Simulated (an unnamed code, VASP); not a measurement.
**SiTe2: VASP beside the unnamed code**

One calculation is typed for both programs; each brings its own data sets. How far apart do they land? The cell is taken from a series of runs on this material, whose earlier steps may have relaxed, scaled, displaced or heated it; both programs get it as it stands.

Program: the unnamed code. Level of theory: plane waves, with VASP 6.6.1 beside it; PBE. Results are calculated unless marked as measured.

**1. Starting point**

The cell holds 3 atoms: 1 Si and 2 Te. Cell: a = 3.721 Å, b = 3.721 Å, c = 31.000 Å, α = 90.0°, β = 90.0°, γ = 120.0°. Vacuum lies along c.

**2. The unnamed code: zone-centre phonons, PBE**

The unnamed code runs on its PAW soft_1 files.

Second derivatives magnify differences that forces hide, and they need a tight electronic threshold.

input.yaml reads:

```yaml
crystal:
  lattice:
    - [3.7211628896, 0.0, 0.0]
    - [-1.8605814448, 3.222621594, 0.0]
    - [0.0, 0.0, 31.0]
  atoms:
    - { symbol: Si, position: [0.3333333333, 0.6666666667, 0.3225806452] }
    - { symbol: Te, position: [0.6666666667, 0.3333333333, 0.3821093314] }
    - { symbol: Te, position: [0.6666666667, 0.3333333333, 0.263051959] }
  periodic: [true, true, false]
kpoints:
  mp_grid: { grid: [15, 15, 1] }
hamiltonian:
  xc: pbe
  pseudopotentials: { kind: paw, paw: { folder: soft_1 } }
scf:
  occupations: { method: methfessel_paxton, width: 0.2 }
output:
  eigenvalues: true
phonons:
  method: dfpt
```

The run is started by

```bash
dft run input.yaml --threads 4 --pin off --max-ram 16384MiB --backend cpu --events-out ev --progress --plain --runs-dir out
```

Numbers of over 12 decimals in the logs are rounded to 6 here.

Output:

```text
Warning: crystal.symmetry: narrowed to the stabiliser of the run's FFT grids — unitary ops 12 → 6. A phonons.method: dfpt run fills in the rows of the dynamical matrix that it does not solve by its symmetry operations, which is exact only for operations that map its FFT grids onto themselves: filled in by any other, the frequencies could depend on the order in which like atoms are typed, or, by more than the grids' own error, on where the crystal sits among the grids' points. Excluded: 6 operations. The run can therefore solve more perturbations, solve them on more k-points, or both, and cost more. [rest of the remark cut]
Engine: dft, aarch64-unknown-linux-gnu
Pseudopotentials: kind: paw
Pseudopotential: Si, paw, valence charge 4, recommended cutoff 420 eV (normal), soft_1/Si.paw
Pseudopotential: Te, paw, valence charge 16, recommended cutoff 420 eV (normal), soft_1/Te.paw
Functional definition: PBE
  parameter kappa = 0.804
  parameter beta = 0.066725
  exchange = pbe_x(kappa = kappa, mu = beta*pi^2/3)
  correlation = pbe_c(beta = beta)
Crystal: 3 atoms, lattice volume = 371.749 Å³
Basis set: ecut = 420 eV, 7327 PW (Γ), exchange–correlation on 50×50×432 points (8 copies of the dense FFT grid, shifted against one another)
Bands: 22, of which v1, the nominal top of the filled ones, is band 18 counted from 1 (17 counted from 0)
Symmetry: 12 space group operations
k-points: 64 of 225 (irreducible under 2 space group operations, time reversal used)
Non-local potential: Si, projectors of the file, l = 0: 2, l = 1: 2, l = 2: 1
Non-local potential: Te, projectors of the file, l = 0: 2, l = 1: 2, l = 2: 2, l = 3: 1
PAW form: soft (Blöchl's): semilocal exchange-correlation on the pseudo side does not see the compensation charge
PAW one-centre angular grid: Si, 110 points (default); XC on 64 Gauss nodes
PAW one-centre angular grid: Te, 590 points (default); XC on 64 Gauss nodes
Initial density: superposition of atomic densities (neutral atoms: chi_scale 0, normalization atom)
Initial wavefunctions: pseudopotential atomic-orbital guess
Functional: x = pbe(κ = 0.804, μ = 0.219515), c = pbe(β = 0.066725)
iter 1 solved again at ethr=1.14e-3 eV; its pass at ethr=3.10e-3 eV (dr2=4.12e-1 eV) is discarded
SCF iter   1: F=—  HF=-14595.025253 eV  |F-HF|=—  |Δ(HF+E_count)|=         —  Δρ=8.47e-3  dr2=4.23e-1  ethr=1.14e-3  ⟨swp⟩=1.6  Hψ=13081  notcnv=0
preconditioner: auto → LDOS  [metal: Δε(μ)=0.033 eV  Ē_g=7.746 eV  σ=0.200 eV  W_gap=0.14  n_scr=18 (ndim 8)  ℏωp=7.7 eV  f_vac=0.736  D(μ)=3.06/eV (n_scr^D=12)  β→1.0]
SCF iter   2: F=—  HF=-14594.955507 eV  |F-HF|=—  |Δ(HF+E_count)|=   6.97e-2  S|Δr|=    0.00e0  Δρ=2.18e-3  dr2=1.91e-2  ethr=1.14e-3  ⟨swp⟩=3.0  Hψ=2599  notcnv=0
SCF iter   3: F=—  HF=-14594.960515 eV  |F-HF|=—  |Δ(HF+E_count)|=   5.01e-3  S|Δr|=    0.00e0  Δρ=1.04e-3  dr2=9.53e-3  ethr=5.31e-5  ⟨swp⟩=3.2  Hψ=3341  notcnv=0
SCF iter   4: F=—  HF=-14594.958774 eV  |F-HF|=—  |Δ(HF+E_count)|=   1.74e-3  S|Δr|=    0.00e0  Δρ=3.38e-4  dr2=1.40e-3  ethr=2.65e-5  ⟨swp⟩=3.1  Hψ=2641  notcnv=0
SCF iter   5: F=—  HF=-14594.958591 eV  |F-HF|=—  |Δ(HF+E_count)|=   1.83e-4  S|Δr|=    0.00e0  Δρ=7.87e-5  dr2=1.10e-4  ethr=3.90e-6  ⟨swp⟩=3.0  Hψ=2808  notcnv=0
SCF iter   6: F=—  HF=-14594.958581 eV  |F-HF|=—  |Δ(HF+E_count)|=   9.65e-6  S|Δr|=    0.00e0  Δρ=2.02e-5  dr2=5.20e-6  ethr=3.05e-7  ⟨swp⟩=3.6  Hψ=2838  notcnv=0
SCF iter   7: F=—  HF=-14594.958583 eV  |F-HF|=—  |Δ(HF+E_count)|=   1.48e-6  S|Δr|=    0.00e0  Δρ=4.81e-6  dr2=1.44e-7  ethr=1.44e-8  ⟨swp⟩=3.8  Hψ=3289  notcnv=0
SCF iter   8: F=—  HF=-14594.958625 eV  |F-HF|=—  |Δ(HF+E_count)|=   4.22e-5  S|Δr|=    0.00e0  Δρ=1.32e-6  dr2=7.26e-9  ethr=4.01e-10  ⟨swp⟩=4.0  Hψ=3455  notcnv=0
SCF iter   9: F=—  HF=-14594.958625 eV  |F-HF|=—  |Δ(HF+E_count)|=   1.52e-8  S|Δr|=    0.00e0  Δρ=3.04e-7  dr2=6.58e-10  ethr=2.02e-11  ⟨swp⟩=3.6  Hψ=3218  notcnv=0
SCF iter  10: F=—  HF=-14594.958625 eV  |F-HF|=—  |Δ(HF+E_count)|=   2.46e-9  S|Δr|=    0.00e0  Δρ=6.81e-8  dr2=3.29e-11  ethr=1.83e-12  ⟨swp⟩=3.2  Hψ=3039  notcnv=0
SCF iter  11: F=-14594.958625 eV  HF=-14594.958625 eV  |F-HF|=7.28e-12  |Δ(HF+E_count)|=  8.77e-10  S|Δr|=    0.00e0  Δρ=1.21e-8  dr2=7.04e-13  ethr=1.00e-12  ⟨swp⟩=15.2  Hψ=10903  notcnv=0
SCF 1 converged in 11 iterations: F = -14594.958625 eV  dr2 = 7.04e-13
  greatest PAW one-centre occupation: 0.998 electrons in one spin orbital (limit 2), on the Te atom at site 1 (counted from 0), in its partial waves of l = 2
DFPT response loops at Γ: preconditioner auto → none (partly filled bands, converged f_vac=0.739); β = 0.50; Broyden in place of MSR1
SCF converged after 11 iterations
Stability not checked: this state was not tested for a lower state beside it, because cold or Methfessel-Paxton smearing, or corrected tetrahedra, fill the levels in a way that the test cannot read (fill_not_monotonic; see scf.lower_state_search)
Free energy (F): -14594.958625 eV
Harris-Foulkes:  -14594.958625 eV  (|F-HF|=7.28e-12)
Internal energy: -14594.952602 eV  (E = F + TS)
E sigma→0 (E₀):  -14594.957119 eV
Entropy (-TS):   -0.006023 eV (-2.008 meV/atom)
Fermi energy:    -5.140426 eV
Step filling:    the computed levels leave a gap of 0.0000 eV = 0.0 smearing widths at the electron count; against every level under it full and every level over it empty, smearing changes F+E_penalty+E_count by -6.064 meV and its σ→0 estimate by -4.558 meV
--- Per-component energies (eV) ---
  E_band       = -994.919398
  E_kinetic    = 381.288254
  E_local      = -58747.156535  (includes V_loc(G=0)·N_el)
  E_nonlocal   = 152.119762
  E_hartree    = 29128.760335
  E_xc         = -299.837333
  E_vxc        = -249.387627  (∫ρ·V_xc dr)
  E_paw        = -9851.209732  (= ΣΔE_a)
  E_vpaw       = -789.304064  (= ΣTr[D̂ρ^β])
  E_aug_tail   = 0.000219  (compensation charges beyond the density's cutoff)
  E_ewald      = 24641.082427
  E_smearing   = -0.006023  (= −TS)
  E_closure    = 0.000000  (closes the sum)
  Σ components = -14594.958625   (vs F -14594.958625, Δ=0.00e0)
--- Band table (eV; the first three rows and the last of 64) ---
  k-point 0: bands = [... 14 lower, -5.1092, -5.1092, -4.0440, -3.8339, -3.8339, -1.9889, -1.9889, -1.1443]
  k-point 1: bands = [... 14 lower, -5.7804, -5.2469, -4.2875, -3.9228, -3.6589, -2.1054, -1.8466, -0.9389]
  k-point 2: bands = [... 14 lower, -6.8557, -5.5764, -5.2305, -4.1554, -3.5135, -2.2393, -1.5329, -0.6704]
  k-point 63: bands = [... 14 lower, -8.8169, -8.4685, -6.7382, -5.7058, -4.7974, -2.6958, -0.9510, -0.9256]
--- Phonons (Γ-DFPT): 6 representative perturbations + reference, on 64 of 225 k-points (Σ response iterations 22) ---
  ASR residual: 3.519e-5 → 0.000e0 eV/Å²; symmetrization residual: 1.476e-5 eV/Å²
  The last average, over the group as it would stand without the narrowing to the FFT grids, took up to 1.543e-6 eV/Å² of the zone centre's force constants
  ASR residual per site (eV/Å²): 3.52e-5 1.25e-5 1.64e-5
  Γ frequencies (cm⁻¹): -44.61 -44.61 0.00 0.00 0.00 96.16 132.32 147.62 147.62
  non-analytic LO–TO correction: not included (Born effective charges unavailable; polar crystals: no LO–TO splitting at Γ)
```

Wall time 86 s (4 threads of Arm Neoverse V2, shared host); peak memory 1.9 GiB.

(Continued in part 2 of 2.)

[Lines on the potential files, build, host, timing and source positions are cut from VASP's logs without a mark.]

[Logs are printed without paths, hosts, clocks, repeated set-up lines and the standing remarks that a program may print on its own settings, such as how far it seeks lower states.]

[Hosts, paths, dates, database ids (printed as entryN), source tags and the programs' standing remarks are cut or masked in the printed files.]

[VASP runs that did not converge can be left out without a line of their own.]
